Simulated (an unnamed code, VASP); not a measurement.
# WS2: VASP beside the unnamed code, part 3 of 3

Wanted: the spread between two codes on one cell, functional and k mesh. The cell is taken from a series of runs on this material, whose earlier steps may have relaxed, scaled, displaced or heated it; both programs get it as it stands.

VASP 6.6.1 and the unnamed code.

So far: Set-up; the unnamed code: zone-centre phonons, PBEsol, pair 1; VASP: zone-centre phonons, PBEsol, pair 1; Comparison.

## (5) the unnamed code: zone-centre phonons, PBEsol, pair 2

Level of this step: the unnamed code beside VASP: Kohn-Sham DFT, plane waves, PBEsol (unnamed code).

Second derivatives magnify differences that forces hide, and they need a tight electronic threshold.

The cell is taken from a series of runs on this material, whose earlier steps may have relaxed, scaled, displaced or heated it; both programs get it as it stands.

Contents of input.yaml:

```yaml
crystal:
  lattice:
    - [3.1143882381, 0.0, 0.0]
    - [-1.5571941191, 2.7243831631, 0.0]
    - [0.0, 0.0, 30.0]
  atoms:
    - { symbol: W, position: [0.33374015, 0.6674802999, 0.3333333333] }
    - { symbol: S, position: [0.6664632583, 0.3329265167, 0.3857549073] }
    - { symbol: S, position: [0.6664632583, 0.3329265167, 0.2809117594] }
  periodic: [true, true, false]
kpoints:
  mp_grid: { grid: [12, 12, 1] }
hamiltonian:
  xc: pbesol
  pseudopotentials: { kind: paw, paw: { folder: soft_1 }, xc_functional: pbe }
scf:
  occupations: { method: fixed }
output:
  eigenvalues: true
phonons:
  method: dfpt
```

On the command line:

```bash
> dft run input.yaml --threads 4 --pin off --max-ram 16384MiB --backend cpu --events-out ev --progress --plain --runs-dir out
```

Numbers of over 12 decimals in the logs are rounded to 6 here.

The log of the run:

```text
[...]
Crystal: 3 atoms, lattice volume = 254.544 Å³
Basis set: ecut = 420 eV, 4929 PW (Γ), exchange–correlation on 48×48×432 points (8 copies of the dense FFT grid, shifted against one another)
Bands: 17, of which v1, the nominal top of the filled ones, is band 13 counted from 1 (12 counted from 0)
Symmetry: 4 space group operations
k-points: 43 of 144 (irreducible under 2 space group operations, time reversal used)
[...]
k-point 2: bands = [... 9 lower, -8.0232, -7.8295, -7.1400, -6.2015, -3.3769, -2.8229, -2.7993, -1.9315]
  k-point 42: bands = [... 9 lower, -9.3906, -9.0860, -7.6548, -6.3583, -3.2189, -2.3118, -2.0837, -0.4221]
[...]
ASR residual: 4.580e-5 → 0.000e0 eV/Å²; symmetrization residual: 5.673e-6 eV/Å²
  ASR residual per site (eV/Å²): 4.58e-5 1.26e-5 1.26e-5
  Γ frequencies (cm⁻¹): 0.00 0.00 0.00 295.58 297.24 356.13 358.55 417.06 440.21
[...]
[key lines of the parts left out:]
SCF converged after 13 iterations
Free energy (F): -12030.065739 eV
Fermi energy:    -5.715671 eV
```

It took 37 s on 4 threads of Arm Neoverse V2, shared host; peak memory 1 GiB.

## (6) VASP: zone-centre phonons, PBEsol, pair 2

The same cell, functional and mesh now go to VASP, with its own data sets.

Contents of INCAR:

```
SYSTEM = WS2
PREC = Accurate
ENCUT = 600
EDIFF = 1E-08
NELM = 120
ISMEAR = 0
SIGMA = 0.01
LREAL = .FALSE.
ALGO = Normal
GGA = PS
NBANDS = 15
LASPH = .TRUE.
LORBIT = 11
LWAVE = .FALSE.
LCHARG = .FALSE.
ISIF = 2
LDIPOL = .TRUE.
IDIPOL = 3
DIPOL = 0.5 0.5 0.333
LVHAR = .TRUE.
IBRION = 8
GGA_COMPAT = .FALSE.
EFERMI = MIDGAP
NELMDL = -8
KPAR = 2
```

Contents of POSCAR:

```
WS2
1.0
    3.1143882381      0.0000000000      0.0000000000
   -1.5571941191      2.7243831631      0.0000000000
    0.0000000000      0.0000000000     30.0000000000
W S
1 2
Direct
    0.3337401500      0.6674802999      0.3333333333
    0.6664632584      0.3329265167      0.3857549072
    0.6664632584      0.3329265167      0.2809117593
```

Contents of KPOINTS:

```
Automatic mesh
0
Gamma
12 12 1
0 0 0
```

PAW data sets: W and S (PBE family, release 64).

On the command line:

```bash
> mpirun -np 2 vasp_std
```

The log of the run:

```text
[banner, memory and clock lines left out]
running    2 mpi-ranks, on    1 nodes
[...]
[... a notice as in an earlier step ...]

 LDA part: xc-table for (Slater+PW92), standard interpolation
 POSCAR, INCAR and KPOINTS ok, starting setup
[...]
entering main loop
       N       E                     dE             d eps       ncg     rms          rms(c)
DAV:   1     0.146310088514E+03    0.14631E+03   -0.61828E+03  1298   0.949E+02
DAV:   2    -0.762077450642E+01   -0.15393E+03   -0.14234E+03  2223   0.167E+02
DAV:   3    -0.262441376353E+02   -0.18623E+02   -0.18489E+02  1815   0.738E+01
DAV:   4    -0.266277954410E+02   -0.38366E+00   -0.38210E+00  1698   0.133E+01
[...]
DAV:  28    -0.253066173431E+02   -0.40176E-07    0.56671E-10  1450   0.624E-05    0.340E-05
DAV:  29    -0.253066173749E+02   -0.31795E-07    0.58226E-10  1107   0.433E-05    0.214E-05
DAV:  30    -0.253066173811E+02   -0.61798E-08    0.74851E-10  1373   0.224E-05
   1 F= -.25306617E+02 E0= -.25306617E+02  d E =0.000000E+00
[...]
RMM:  12    -0.920491632745E-01   -0.34695E-08    0.10212E-07  2609   0.147E-04    0.307E-06
RMM:  13    -0.920491592221E-01    0.40523E-08    0.10677E-07  2459   0.145E-04    0.125E-06
RMM:  14    -0.920491536523E-01    0.55699E-08    0.43697E-08  2174   0.143E-04    0.581E-07
 first order change of Fermi-energy   0.36752E+00
 force on displaced ion       2 direction 2 :   0.000 -10.842   0.166
 Linear response progress:
  Degree of freedom:   6/  6
       N       E                     dE             d eps       ncg     rms          rms(c)
RMM:   1    -0.205041958902E+00   -0.20504E+00   -0.19012E-01  3694   0.255E+00
RMM:   2    -0.155326468402E+00    0.49715E-01   -0.19601E-02  2204   0.850E-01    0.411E-01
RMM:   3    -0.150181518450E+00    0.51449E-02   -0.14848E-02  2328   0.458E-01    0.306E-01
RMM:   4    -0.149334961700E+00    0.84656E-03   -0.11557E-03  2118   0.171E-01    0.179E-01
[...]
RMM:  18    -0.150064293877E+00    0.58972E-06    0.71928E-08  2454   0.160E-04    0.920E-06
RMM:  19    -0.150064158911E+00    0.13497E-06   -0.17957E-07  2465   0.139E-04    0.318E-06
RMM:  20    -0.150064164049E+00   -0.51377E-08   -0.51576E-09  2373   0.127E-04    0.120E-06
 first order change of Fermi-energy  -0.58885E-01
 force on displaced ion       2 direction 3 :  -0.000   0.169 -20.895
 Linear response finished
```

OUTCAR, selected parts (step 6):

```text
  Total        0.7163643      0.0287187     -0.0670154     -0.0000000      0.0000000      0.0000000
  in kB        4.5090219      0.1807643     -0.4218160     -0.0000000      0.0000000      0.0000000
  external PRESSURE =       1.4226567 kB  Pullay stress =       0.0000000 kB

 POSITION                                       TOTAL-FORCE (eV/Angst)
 -----------------------------------------------------------------------------------
      0.00000      1.81847     10.00000        -0.000000      0.000983      0.000000
      1.55719      0.90702     11.57265         0.000000     -0.000492     -0.018685
      1.55719      0.90702      8.42735         0.000000     -0.000492      0.018685
 -----------------------------------------------------------------------------------
    total drift:                               -0.000000      0.000015      0.000004

[... 1 part as in an earlier step ...]

[... 1 further part left out ...]
```

## (7) Comparison

What differs besides the data sets and the points named for the pairs above, as far as they apply: the data sets hold 26 valence electrons in the unnamed code (on its PAW soft_1 files) and 18 in VASP. Total energies have different zeros and are not compared.

Compared:

| quantity | unnamed code | VASP | difference |
| --- | --- | --- | --- |
| frequency 9 of the sorted lists (cm⁻¹) | 440.2 | 471.5 | -31.3 |

That frequency is where the two lists differ most. Here are all the zone-centre modes by rising frequency (cm⁻¹; imaginary ones negative). Three are rigid translations and should lie at zero:

| program | modes |
| --- | --- |
| unnamed code | 0.0, 0.0, 0.0, 295.6, 297.2, 356.1, 358.6, 417.1, 440.2 |
| VASP | -29.1, 0.0, 0.0, 297.7, 299.4, 358.4, 360.9, 422.2, 471.5 |

Not compared: the zone-centre modes one by one (VASP has an acoustic mode far from zero). Where the cell holds vacuum, a pressure given here is an average over it and none of the material.

## (8) VASP: zone-centre phonons, PBEsol, pair 3

Second derivatives magnify differences that forces hide, and they need a tight electronic threshold.

INCAR is that of step 6.

Contents of POSCAR:

```
WS2
1.0
    3.1458467052      0.0000000000      0.0000000000
   -1.5729233526      2.6971393314      0.0000000000
    0.0000000000      0.0000000000     30.0000000000
W S
1 2
Direct
    0.3329110890      0.6658221780      0.3333333333
    0.6668777888      0.3337555777      0.3857548678
    0.6668777888      0.3337555777      0.2809117987
```

KPOINTS is that of step 6.

On the command line:

```bash
> mpirun -np 2 vasp_std
```

The log of the run:

```text
[... set-up lines as in an earlier step ...]
 entering main loop
       N       E                     dE             d eps       ncg     rms          rms(c)
DAV:   1     0.146626780396E+03    0.14663E+03   -0.61958E+03  1290   0.952E+02
DAV:   2    -0.769270450312E+01   -0.15432E+03   -0.14234E+03  2265   0.169E+02
DAV:   3    -0.262508420177E+02   -0.18558E+02   -0.18415E+02  1829   0.746E+01
DAV:   4    -0.266273604752E+02   -0.37652E+00   -0.37495E+00  1682   0.132E+01
[...]
DAV:  28    -0.253066386349E+02   -0.37759E-07    0.56109E-10  1450   0.628E-05    0.319E-05
DAV:  29    -0.253066386679E+02   -0.33027E-07    0.57848E-10  1093   0.443E-05    0.207E-05
DAV:  30    -0.253066386732E+02   -0.53071E-08    0.74746E-10  1352   0.218E-05
   1 F= -.25306639E+02 E0= -.25306639E+02  d E =0.000000E+00
 Linear response reoptimize wavefunctions to high precision
DAV:   1    -0.253066386749E+02   -0.16710E-08    0.78173E-10  1184   0.105E-05
DAV:   2    -0.253066386748E+02    0.36380E-10    0.78264E-10  1408   0.454E-06
 Linear response DOF=           6
 Linear response progress:
[...]
RMM:  16    -0.916436144089E-01   -0.14752E-08   -0.47883E-07  2095   0.104E-04    0.354E-07
RMM:  17    -0.916436145242E-01   -0.11529E-09   -0.48001E-07  2116   0.104E-04    0.181E-07
RMM:  18    -0.916436146988E-01   -0.17462E-09   -0.48146E-07  1981   0.104E-04    0.844E-08
 first order change of Fermi-energy  -0.17703E+00
 force on displaced ion       2 direction 2 :  -0.000 -10.976  -0.169
 Linear response progress:
  Degree of freedom:   6/  6
       N       E                     dE             d eps       ncg     rms          rms(c)
RMM:   1    -0.205576010093E+00   -0.20558E+00   -0.19541E-01  3693   0.255E+00
RMM:   2    -0.155351396972E+00    0.50225E-01   -0.19951E-02  2203   0.852E-01    0.411E-01
RMM:   3    -0.150185681550E+00    0.51657E-02   -0.14869E-02  2329   0.458E-01    0.306E-01
RMM:   4    -0.149335752018E+00    0.84993E-03   -0.11645E-03  2120   0.171E-01    0.179E-01
[...]
RMM:  24    -0.150064849964E+00   -0.34363E-07    0.66672E-08  2074   0.103E-04    0.325E-07
RMM:  25    -0.150064875283E+00   -0.25319E-07    0.70058E-08  2192   0.103E-04    0.102E-07
RMM:  26    -0.150064880318E+00   -0.50354E-08    0.69120E-08  1970   0.103E-04    0.564E-08
 first order change of Fermi-energy  -0.63616E-01
 force on displaced ion       2 direction 3 :   0.000  -0.171 -20.896
 Linear response finished
```

Parts of OUTCAR (step 8):

```text
  Total        0.0350053      0.7099379     -0.0669865      0.0000000      0.0000000      0.0000000
  in kB        0.2203343      4.4685717     -0.4216342      0.0000000      0.0000000      0.0000000
  external PRESSURE =       1.4224239 kB  Pullay stress =       0.0000000 kB

 POSITION                                       TOTAL-FORCE (eV/Angst)
 -----------------------------------------------------------------------------------
      0.00000      1.79582     10.00000         0.000000     -0.000923      0.000000
      1.57292      0.90019     11.57265        -0.000000      0.000462     -0.018687
      1.57292      0.90019      8.42735        -0.000000      0.000462      0.018687
 -----------------------------------------------------------------------------------
    total drift:                                0.000000     -0.000124      0.000004

[... 1 part as in an earlier step ...]

[... 1 further part left out ...]
```

## (9) the unnamed code: zone-centre phonons, PBEsol, pair 3

The same cell, functional and mesh now go to the unnamed code, which takes its cutoff from its data sets.

The cell is taken from a series of runs on this material, whose earlier steps may have relaxed, scaled, displaced or heated it; both programs get it as it stands.

input.yaml, the sections that differ from step 5:

```yaml
crystal:
  lattice:
    - [3.1458467052, 0.0, 0.0]
    - [-1.5729233526, 2.6971393314, 0.0]
    - [0.0, 0.0, 30.0]
  atoms:
    - { symbol: W, position: [0.332911089, 0.665822178, 0.3333333333] }
    - { symbol: S, position: [0.6668777888, 0.3337555777, 0.3857548679] }
    - { symbol: S, position: [0.6668777888, 0.3337555777, 0.2809117988] }
  periodic: [true, true, false]
# kpoints, hamiltonian, scf, output, phonons: as in step 5
```

On the command line:

```bash
> dft run input.yaml --threads 4 --pin off --max-ram 16384MiB --backend cpu --events-out ev --progress --plain --runs-dir out
```

The log of the run:

```text
[...]
Crystal: 3 atoms, lattice volume = 254.544 Å³
Basis set: ecut = 420 eV, 4941 PW (Γ), exchange–correlation on 48×48×432 points (8 copies of the dense FFT grid, shifted against one another)
Bands: 17, of which v1, the nominal top of the filled ones, is band 13 counted from 1 (12 counted from 0)
Symmetry: 4 space group operations
k-points: 43 of 144 (irreducible under 2 space group operations, time reversal used)
[...]
k-point 2: bands = [... 9 lower, -8.1395, -7.9401, -7.1007, -6.1682, -3.3060, -2.9391, -2.8027, -1.9697]
  k-point 42: bands = [... 9 lower, -9.3589, -9.1391, -7.6811, -6.2930, -3.2230, -2.2820, -2.2595, -0.3899]
[...]
ASR residual: 8.315e-5 → 0.000e0 eV/Å²; symmetrization residual: 5.719e-6 eV/Å²
  ASR residual per site (eV/Å²): 8.31e-5 4.08e-5 4.08e-5
  Γ frequencies (cm⁻¹): 0.00 0.00 0.00 295.65 297.18 356.16 358.52 417.06 440.21
[...]
[key lines of the parts left out:]
SCF converged after 13 iterations
Free energy (F): -12030.065756 eV
Fermi energy:    -5.715680 eV
```

Elapsed: 37 s, on 4 threads of Arm Neoverse V2, shared host; peak memory 1 GiB.

## (10) Side by side

What differs besides the data sets and the points named for the pairs above, as far as they apply: the data sets hold 26 valence electrons in the unnamed code (on its PAW soft_1 files) and 18 in VASP. Total energies have different zeros and are not compared.

The two programs side by side:

| quantity | unnamed code | VASP | difference |
| --- | --- | --- | --- |
| frequency 9 of the sorted lists (cm⁻¹) | 440.2 | 471.5 | -31.3 |

That frequency is where the two lists differ most. Here are all the zone-centre modes by rising frequency (cm⁻¹; imaginary ones negative). Three are rigid translations and should lie at zero:

| program | modes |
| --- | --- |
| unnamed code | 0.0, 0.0, 0.0, 295.6, 297.2, 356.2, 358.5, 417.1, 440.2 |
| VASP | -29.2, 0.0, 0.0, 297.7, 299.3, 358.4, 360.8, 422.2, 471.5 |

Not compared: the zone-centre modes one by one (VASP has an acoustic mode far from zero). Where the cell holds vacuum, a pressure given here is an average over it and none of the material.

## (11) Summary of results

* difference in frequency 9 of the sorted lists (zone-centre phonons, PBEsol, pair 1): -31 cm⁻¹
* difference in frequency 9 of the sorted lists (zone-centre phonons, PBEsol, pair 2): -31 cm⁻¹
* difference in frequency 9 of the sorted lists (zone-centre phonons, PBEsol, pair 3): -31 cm⁻¹

What this shows: The difference in frequency 9 of the sorted lists is -31 cm⁻¹ (zone-centre phonons, PBEsol, pair 1). The data sets hold unlike numbers of valence electrons (26 in the unnamed code and 18 in VASP), so part of the differences may come from the potentials. What causes the difference of the zone-centre phonons, PBEsol, pair 1 pair stays open here. What causes the difference of the zone-centre phonons, PBEsol, pair 2 pair stays open here. What causes the difference of the zone-centre phonons, PBEsol, pair 3 pair stays open here. Such differences can come from data sets, numerical settings and the points named under the comparisons, not from the functional's error against experiment.

## Going back: the dipole correction in a response run

Step 3, named below, is in an earlier part.

The input of VASP's phonon run in step 3 combines linear response (IBRION = 8) with the dipole correction (LDIPOL). VASP doesn't warn of that, but in this version the combination can spoil the modes that move atoms along the normal. The modes show it: a free slab can be moved in any direction at no cost, so three of them must be zero, yet only two lie within 10 cm⁻¹ of zero.

The rerun leaves the dipole correction out. Changes to INCAR:

```diff
-LDIPOL = .TRUE.
-IDIPOL = 3
-DIPOL = 0.5 0.5 0.333
-LVHAR = .TRUE.
-KPAR = 2
+KPAR = 16
```

KPAR shares the k points among the ranks. The runs of the test:

| run | LDIPOL |
| --- | --- |
| first run | on |
| rerun | off |
| finite displacements | on |

The modes in cm⁻¹, with imaginary ones negative and each column sorted, so that a row need not be the same vibration throughout:

| no. | first run | rerun | finite displacements |
| --- | --- | --- | --- |
| 1 | -29.3 | 0.0 | 0.0 |
| 2 | 0.0 | 0.0 | 0.0 |
| 3 | 0.0 | 0.0 | 0.0 |
| 4 | 298.0 | 298.0 | 298.0 |
| 5 | 301.0 | 300.9 | 301.0 |
| 6 | 358.9 | 358.9 | 358.9 |
| 7 | 363.5 | 363.5 | 363.5 |
| 8 | 423.2 | 422.6 | 422.6 |
| 9 | 473.9 | 444.9 | 444.8 |

Finite displacements (IBRION = 6) are an independent check, and do work with the dipole correction. Row by row, the rerun and that check differ by at most 0.1 cm⁻¹. The first run was on 2 MPI ranks of AMD EPYC 7R43 (Zen 3), shared host. The new runs used another build of VASP 6.6.1, on 16 MPI ranks of AMD EPYC (Zen 4) in a virtual machine, shared host.

Other runs of this study shared this setting, and were rerun too (modes are numbered from the lowest):

| run | quantity | first | rerun |
| --- | --- | --- | --- |
| PBEsol phonon run, first cell vector 3.114 Å (step 6) | mode 1 (cm⁻¹) | -29.1 | 0.0 |
|  | mode 9 (cm⁻¹) | 471.5 | 442.5 |
| PBEsol phonon run, first cell vector 3.146 Å (step 8) | mode 1 (cm⁻¹) | -29.2 | 0.0 |
|  | mode 9 (cm⁻¹) | 471.5 | 442.5 |

Row by row, the first run and the rerun differ most at no. 1 (-29.3 against 0.0 cm⁻¹) and no. 9 (473.9 against 444.9 cm⁻¹). The new values replace the first ones. The other numbers above are still those of the first settings.

[Lines on the potential files, build, host, timing and source positions are cut from VASP's logs without a mark.]

[Logs are printed without paths, hosts, clocks, repeated set-up lines and the standing remarks that a program may print on its own settings, such as how far it seeks lower states.]

[Hosts, paths, dates, database ids (printed as entryN), source tags and the programs' standing remarks are cut or masked in the printed files.]

[VASP runs that did not converge can be left out without a line of their own.]
